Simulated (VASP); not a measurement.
# PbF2 (Fm-3m) in VASP: G0W0 quasiparticle levels with PBE

Aim: the G0W0 quasiparticle levels of PbF2 with PBE.

Everything below comes from runs of VASP 6.6.1. Logs are shortened: lines on timing, memory, paths and dates and some standing lists are left out, and cuts for length are marked.

### Step 1. The cell of the first run

It takes space group Fm-3m (No. 225, cubic). The conventional cell has a = 5.892 Å, b = 5.892 Å, c = 5.892 Å, α = 90.00°, β = 90.00°, γ = 90.00°. Pb (site symmetry m-3m) has 8 F at 2.55 Å within 3.4 Å. F (site symmetry -43m) has 4 Pb at 2.55 Å and 6 F at 2.95 Å within 3.4 Å.

### Step 2. G0W0 quasiparticle levels, PBE

Contents of POSCAR:

```
PbF2
1.0
    0.0000000000      2.9458083781      2.9458083781
    2.9458083781      0.0000000000      2.9458083781
    2.9458083781      2.9458083781      0.0000000000
Pb F
1 2
Direct
    0.0000000000      0.0000000000      0.0000000000
    0.7500000000      0.7500000000      0.7500000000
    0.2500000000      0.2500000000      0.2500000000
```

Contents of INCAR.step1:

```
SYSTEM = PbF2
ALGO = Normal ; EDIFF = 1E-8
ENCUT = 500 ; GGA = PE
ISMEAR = 0 ; LASPH = .True.
LCHARG = .False. ; LREAL = .False.
LWAVE = .True. ; NELM = 60
PREC = Accurate ; SIGMA = 0.01
```

Contents of INCAR.step2:

```
SYSTEM = PbF2
ALGO = Exact ; EDIFF = 1E-8
ENCUT = 500 ; GGA = PE
ISMEAR = 0 ; ISTART = 1
LASPH = .True. ; LCHARG = .False.
LOPTICS = .True. ; LREAL = .False.
LWAVE = .True. ; NBANDS = 167
NELM = 1 ; PREC = Accurate
SIGMA = 0.01
```

Contents of INCAR.step3:

```
SYSTEM = PbF2
ALGO = EVGW0 ; EDIFF = 1E-8
ENCUT = 500 ; ENCUTGW = 120.0
GGA = PE ; ISMEAR = 0
ISTART = 1 ; LASPH = .True.
LCHARG = .False. ; LREAL = .False.
LWAVE = .False. ; NBANDS = 167
NBANDSGW = 23 ; NELMGW = 1
NOMEGA = 48 ; PREC = Accurate
PRECFOCK = Fast ; SIGMA = 0.01
```

Contents of KPOINTS:

```
k-points
0
Gamma
  6 6 6
  0 0 0
```

Potentials or basis: VASP PAW PBE potentials, release 64 (Pb_d_GW, F_GW).

Run with:

```bash
$ cat potpaw_PBE.64/Pb_d_GW/POTCAR potpaw_PBE.64/F_GW/POTCAR > POTCAR
$ cp INCAR.step1 INCAR
$ mpirun -np 1 vasp_std > vasp.out
$ cp INCAR.step2 INCAR
$ mpirun -np 1 vasp_std > vasp.out
$ cp INCAR.step3 INCAR
$ mpirun -np 1 vasp_std > vasp.out
```

OUTCAR:

```text
SYSTEM = PbF2
   EDIFF = 1E-8
   ENCUT = 500
   ENCUTGW = 120.0
   GGA = PE
   ISMEAR = 0
   ISTART = 1
   LASPH = .True.
   LREAL = .False.
   NELMGW = 1
   PREC = Accurate
   PRECFOCK = Fast

 ion  position               nearest neighbor table
   1  0.000  0.000  0.000-
   2  0.750  0.750  0.750-
   3  0.250  0.250  0.250-

  LATTYP: Found a face centered cubic cell.
 ALAT       =     5.8916167562

  Lattice vectors:

 A1 = (   0.0000000000,   2.9458083781,   2.9458083781)
 A2 = (   2.9458083781,   0.0000000000,   2.9458083781)
 A3 = (   2.9458083781,   2.9458083781,   0.0000000000)

Analysis of symmetry for initial positions (statically):
=====================================================================
 Subroutine PRICEL returns:
 Original cell was already a primitive cell.

 Routine SETGRP: Setting up the symmetry group for a
 face centered cubic supercell.

 Subroutine GETGRP returns: Found 48 space group operations
 (whereof 48 operations were pure point group operations)
 out of a pool of 48 trial point group operations.

The static configuration has the point symmetry O_h .

Analysis of symmetry for dynamics (positions and initial velocities):
=====================================================================
 Subroutine PRICEL returns:
 Original cell was already a primitive cell.

 Routine SETGRP: Setting up the symmetry group for a
 face centered cubic supercell.

 Subroutine GETGRP returns: Found 48 space group operations
 (whereof 48 operations were pure point group operations)
 out of a pool of 48 trial point group operations.

The dynamic configuration has the point symmetry O_h .

 Subroutine INISYM returns: Found 48 space group operations
 (whereof 48 operations are pure point group operations),
 and found     1 'primitive' translations

----------------------------------------------------------------------------------------

                                     Primitive cell

  volume of cell :      51.1262

  direct lattice vectors                    reciprocal lattice vectors
     0.000000000  2.945808378  2.945808378    -0.169732697  0.169732697  0.169732697
     2.945808378  0.000000000  2.945808378     0.169732697 -0.169732697  0.169732697
[... 34 lines left out ...]
  Shift w.r.t. Gamma in fractional coordinates (k-lattice)
     0.000000000  0.000000000  0.000000000

 Subroutine IBZKPT returns following result:
 ===========================================

 Found     16 irreducible k-points:

 Following reciprocal coordinates:
            Coordinates               Weight
  0.000000  0.000000  0.000000      1.000000
  0.166667  0.000000  0.000000      8.000000
  0.333333  0.000000  0.000000      8.000000
  0.500000  0.000000  0.000000      4.000000
  0.166667  0.166667  0.000000      6.000000
  0.333333  0.166667  0.000000     24.000000
[... 8 lines left out ...]
 -0.333333  0.333333  0.166667     24.000000
 -0.333333  0.500000  0.166667     12.000000
   k-points           NKPTS =     16   k-points in BZ     NKDIM =    216   number of bands    NBANDS=    167
   number of dos      NEDOS =    301   number of ions     NIONS =      3
   total plane-waves  NPLWV =  27000
   dimension x,y,z NGX =    30 NGY =   30 NGZ =   30
   dimension x,y,z NGXF=    60 NGYF=   60 NGZF=   60
   ions per type =               1   2
   NGX,Y,Z   is equivalent  to a cutoff of  11.97, 11.97, 11.97 a.u.
   NGXF,Y,Z  is equivalent  to a cutoff of  23.94, 23.94, 23.94 a.u.
 SYSTEM =  PbF2
   PREC   = accura    normal or accurate (medium, high low for compatibility)
   ISTART =      1    job   : 0-new  1-cont  2-samecut
   ICHARG =      0    charge: 1-file 2-atom 10-const
   ISPIN  =      1    spin polarized calculation?
   LNONCOLLINEAR =      F non collinear calculations
   LSORBIT =      F    spin-orbit coupling
   LASPH  =      T    aspherical Exc in radial PAW
   ENCUT  =  500.0 eV  36.75 Ry    6.06 a.u.   7.60  7.60  7.60*2*pi/ulx,y,z
   NELM   =     60;   NELMIN=  2; NELMDL=  0     # of ELM steps
   EDIFF  = 0.1E-07   stopping-criterion for ELM
   LREAL  =      F    real-space projection
   EDIFFG = 0.1E-06   stopping-criterion for IOM
   NSW    =      0    number of steps for IOM
   IBRION =     -1    ionic relax: 0-MD 1-quasi-New 2-CG
   NFREE  =      0    steps in history (QN), initial steepest desc. (CG)
   ISIF   =      0    stress and relaxation
   ISYM   =      3    0-nonsym 1-usesym 2-fastsym
   POTIM  = 0.5000    time-step for ionic-motion
   TEBEG  =    0.0;   TEEND  =   0.0 temperature during run
   PSTRESS=    0.0 pullay stress
   NELECT =      30.0000    total number of electrons
   NUPDOWN=      -1.0000    fix difference up-down
   EMIN   =  10.00;   EMAX   =-10.00  energy-range for DOS
   EFERMI =   0.00;   METHOD = LEGACY
   ISMEAR =     0;   SIGMA  =   0.01  broadening in eV -4-tet -1-fermi 0-gaus
   EFERMI_NEDOS =   21; number of points for ismear=-14 and -15
   IALGO  =     38    algorithm
   IMIX   =      4    mixing-type and parameters
     AMIX     =   0.40;   BMIX     =  1.00
     AMIX_MAG =   1.60;   BMIX_MAG =  1.00
  volume/ion in A,a.u.               =      17.04       115.01
  Fermi-wavevector in a.u.,A,eV,Ry     =   1.370569  2.589999 25.557974  1.878458
  Thomas-Fermi vector in A             =   2.496343
   LORBIT       =      0    0 simple, 1 ext, 2 COOP (PROOUT), +10 PAW based schemes
   GGA     = PE    functional components
   LHFCALC =     T    Hartree Fock is set to
   PRECFOCK=fast      Normal, Fast or Accurate (Low or Medium for compatibility)
   ENCUT4O =  -1.0   cutoff for four orbital integrals eV
   NKREDX  =     1    reduce k-point grid by
   NKREDY  =     1    reduce k-point grid by
   NKREDZ  =     1    reduce k-point grid by
   AEXX    =    1.0000 exact exchange contribution
   HFSCREEN=    0.0000 screening length (either q_TF or 0.3 A-1)
   HFSCREENC=   0.0000 screening length for correlation (either q_TF or 0.3 A-1)
   ENCUTFOCK=  -1.0 apply spherical cutoff to Coloumb kernel
   IVDW    =     0    specifies the selected vdW correction
   LEPSILON=     F    determine dielectric tensor
   LRPA    =     F    only Hartree local field effects (RPA)
   LRPAFORCE           =     F    calculate RPA forces
   ENCUTGW             = 120.0    cutoff for response function in eV
   ENCUTGWSOFT         =  96.0    soft cutoff for Coulomb kernel in GW response function in eV
   ENCUTLF             =  -1.0    cutoff for local field effects
   NELMGW              =     1    number of iterations in solving QP/BSE equation
   NELMHF              =     1    number of iterations in the inner HF iteration
   NKREDLFX            =     1    NKREDLFY  =   1   NKREDLFZ  =   1
 non-spin polarized calculation
 Gauss-broadening in eV      SIGMA  =   0.01
  energy-cutoff  :      500.00
  volume of cell :       51.13
 maximum number of plane-waves:      1313
  NGX = 18; NGY = 18; NGZ = 18
   NGX = 15   NGY = 15   NGZ = 15
 maximum number of plane-waves:       169
 NGX is ok and might be reduce to    18

 QP shifts <psi_nk| G(iteration)W_0 |psi_nk>: iteration 1
 for sc-GW calculations column KS-energies equals QP-energies in previous step
 and V_xc(KS)=  KS-energies - (<T + V_ion + V_H > + <T+V_H+V_ion>^1  + <V_x>^1)

 k-point   1 :       0.0000    0.0000    0.0000
  band No.  KS-energies  QP-energies   sigma(KS)   V_xc(KS)     V^pw_x(r,r')   Z            occupation Imag(sigma)

      1    -136.6627    -166.0912     -30.0651       5.4437     -36.1809       0.8288       2.0000       1.1264
      2     -20.8906     -24.7020     -27.3364     -22.2838     -36.3375       0.7543       2.0000       2.2025
      3     -20.2462     -24.0282     -28.3317     -23.3277     -37.3784       0.7558       2.0000       2.0836
      4     -14.0627     -24.0920     -21.8197      -9.9297     -25.3624       0.8435       2.0000       0.7722
      5     -14.0627     -24.0920     -21.8197      -9.9297     -25.3624       0.8435       2.0000       0.7722
      6     -14.0627     -24.0920     -21.8197      -9.9297     -25.3624       0.8435       2.0000       0.7722
[... 420 lines left out ...]
     22      16.9873      18.2490      -7.7016      -9.1482      -3.6653       0.8722       0.0000      -0.6959
     23      18.1936      19.2680      -7.0651      -8.2803      -3.0970       0.8841       0.0000      -0.7733
```

OUTCAR.step2:

```text
SYSTEM = PbF2
   EDIFF = 1E-8
   ENCUT = 500
   GGA = PE
[... 1029 lines left out ...]
  --------------------------------------------------------------------------------------------------------------
     0.00000     3.75807     3.75807     3.75807    -0.00000    -0.00000     0.00000
     3.04608     4.32851     4.32851     4.32851    -0.00000    -0.00000     0.00000
     6.09215     3.01564     3.01564     3.01564     0.00000     0.00000    -0.00000
     9.13823     1.32784     1.32784     1.32784     0.00000     0.00000    -0.00000
    12.18430     0.46633     0.46633     0.46633     0.00000     0.00000     0.00000
    15.23038     1.06920     1.06920     1.06920     0.00000     0.00000     0.00000
[... 92 lines left out ...]
   298.51542     0.99000     0.99000     0.99000     0.00000    -0.00000     0.00000
   301.56150     0.99022     0.99022     0.99022     0.00000    -0.00000     0.00000
```

Run time: 36 min. Hardware: 1 thread of AMD EPYC 9R45 (Zen 5), shared host; peak memory 1.2 GiB.

What came out:

| Item | Value |
| --- | --- |
| Quasiparticle gap | 6.76 eV |
| Least direct quasiparticle gap | 7.06 eV |
| Band gap of the starting levels on the mesh | 4.44 eV |
| Least direct gap of the starting levels on the mesh | 4.56 eV |

Caveat: screening cutoff and mesh are small and nothing is extrapolated, so the quasiparticle values aren't converged; spin-orbit coupling is left out, which moves the levels of the heavy elements.

Follow-up:

A setting needs another look in the VASP run above. The frequency grid, with NOMEGA = 48 and OMEGAMAX left to VASP, is too coarse.

The run was repeated with these lines in the INCAR, all else as before:

```
NOMEGA = 96
OMEGAMAX = 30
```

A third run, with NOMEGA = 192, tests whether that is enough.

|  | first run | second run | third run |
| --- | --- | --- | --- |
| quasiparticle gap (eV) | 6.76 | 6.14 | 6.13 |
| least direct quasiparticle gap (eV) | 7.06 | 6.46 | 6.45 |

The coarse grid made the gap 0.62 eV wider than the second run's. Refining further moves it by only 0.01 eV, so about 6.13 eV is the value to keep from these settings. The k mesh, the bands and the response cutoff are unchanged, so this says nothing about their convergence.

All runs used VASP 6.6.1, the later ones in a build with local bug fixes that don't change this comparison. The second took 27 min on one core of an Intel Xeon 6975P-C, on a shared host.
